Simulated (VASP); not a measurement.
## GaSb5: relaxation of cell and atoms with PBE

The system is GaSb5.

```
CELL_PARAMETERS angstrom
3.64498 0.00000 0.00000
-1.82249 3.15664 0.00000
0.00000 0.00000 18.41913
ATOMIC_POSITIONS crystal
Ga 0.00000 0.00000 0.00000
Sb 0.66667 0.33333 0.83495
Sb 0.00000 0.00000 0.66732
Sb 0.66667 0.33333 0.50000
Sb 0.00000 0.00000 0.33268
Sb 0.66667 0.33333 0.16505
```

The cell was generated, and may not be a known phase.

```yaml
Program: VASP 6.6.1
Task: relaxation of cell and atoms
Functional: PBE
Potentials_or_basis: VASP PAW PBE potentials, release 64 (Ga_d, Sb)
Cutoff: 600 eV
k_mesh: 6 × 6 × 1
Occupations: gaussian, width 0.1 eV
Spin: no spin polarisation
Dipole_correction: no
Further_INCAR_settings: ALGO = Normal; EDIFF = 1e-07; IBRION = 2; EDIFFG = -0.04; NSW = 90; ISIF = 3
```

The relaxed volume is 26.48 Å³/atom. The relaxed cell is a = 3.316 Å, b = 3.316 Å, c = 16.690 Å, α = 90.00°, β = 90.00°, γ = 120.00°. The space group after relaxing (to 0.1 Å) is P-6m2 (No. 187), the energy gained by relaxing is 303.9 meV/atom and the ionic steps are 8. The pressure after relaxing is 0.0 GPa. The largest force after relaxing is 0.035 eV/Å.

Forces in eV/Å, atoms in the order of the input:
```
Ga   0.000  0.000  0.000
Sb   0.000  0.000  0.035
Sb   0.000  0.000  0.035
Sb   0.000  0.000  0.000
Sb   0.000  0.000 -0.035
Sb   0.000  0.000 -0.035
```

Stress tensor (GPa, compression positive):
```
-0.10  0.00  0.00
 0.00 -0.10  0.00
 0.00  0.00  0.09
```

The path:
```tsv
step	energy change (eV)	largest force (eV/Å)	pressure (GPa)	volume (Å³)
1	0.0000	0.1433	-8.43	211.93
2	-1.7951	0.1037	-0.03	159.89
3	-1.7952	0.1025	-0.08	160.04
4	-1.8073	0.1525	0.03	159.28
5	-1.8078	0.1446	0.00	159.40
6	-1.8101	0.1336	0.00	159.35
7	-1.8162	0.1008	-0.02	159.20
8	-1.8236	0.0349	-0.03	158.90
```

Final structure:
```xyz
6
Lattice="3.3156 0.0000 0.0000 -1.6578 2.8714 0.0000 0.0000 0.0000 16.6901" Properties=species:S:1:pos:R:3 pbc="T T T"
Ga    1.6578    2.8714    0.0000
Sb    1.6578    0.9571   14.0046
Sb    3.3156    0.0000   11.1738
Sb    1.6578    0.9571    8.3451
Sb    3.3156    0.0000    5.5163
Sb    1.6578    0.9571    2.6855
```

Levels at points of the mesh, in eV from the Fermi level:
```csv
k point,band 15,band 16,band 17,band 18,band 19,band 20,band 21,band 22,band 23
"(0.00, 0.00, 0.00)",1.64,2.09,4.12,4.12,4.46,4.46,4.81,4.81,5.25
"(0.50, 0.00, 0.00)",-4.12,-3.24,-1.88,-1.86,0.12,0.62,0.77,0.81,1.29
```

It took 6.7 min on 1 thread of Intel(R) Xeon(R) Platinum 8488C (Sapphire Rapids), with other jobs on the host, peak memory 0.39 GiB.

Caveat: the volume moved by over 15 % at a fixed basis, so the end points are rough; the highest band isn't always empty, so the run may have too few bands; spin-orbit coupling is left out, which moves the levels of the heavy elements.

Checking the settings:

There is a warning in the output of the VASP run above:

```
Your highest band is occupied at some k-points! Unless you are
performing a calculation for an insulator or semiconductor, without
unoccupied bands, you have included TOO FEW BANDS!! Please increase
the parameter NBANDS in file INCAR to ensure that the highest band
is unoccupied at all k-points. It is always recommended to include
a few unoccupied bands to accelerate the convergence of
molecular-dynamics runs (even for insulators or semiconductors),
since the presence of unoccupied bands improves wavefunction
prediction and helps to suppress 'band-crossings'.
```

With 23 bands the highest one wasn't always empty. A run without an empty band can't tell whether further states should be occupied, and if they should, its results are off.

So the calculation was run again with this line in the INCAR, and nothing else changed:

```
NBANDS = 33
```

The warning no longer appears.

|  | first run | second run |
| --- | --- | --- |
| energy per atom, σ → 0 (eV) | -3.7145 | -3.7179 |
| relaxed volume per atom (Å³) | 26.48 | 26.41 |
| relaxed length of the first cell vector (Å) | 3.316 | 3.312 |
| relaxed length of the third cell vector (Å) | 16.690 | 16.677 |

With the change the energy per atom falls by 0.0034 eV. As far as this setting goes, the second run's values are the better ones. But the second run ends far from its input cell, whose plane waves it kept, so it should be relaxed again from there. The other settings and the input cell are as before, and weren't tested.

Both runs used VASP 6.6.1, the later one in a build with local bug fixes that don't change this comparison. The second took 7.2 min on one core of an Intel Xeon 6975P-C, on a shared host.

Launch command:

```sh
cat potpaw_PBE.64/Ga_d/POTCAR potpaw_PBE.64/Sb/POTCAR > POTCAR
mpirun -np 1 vasp_std > vasp.out
```
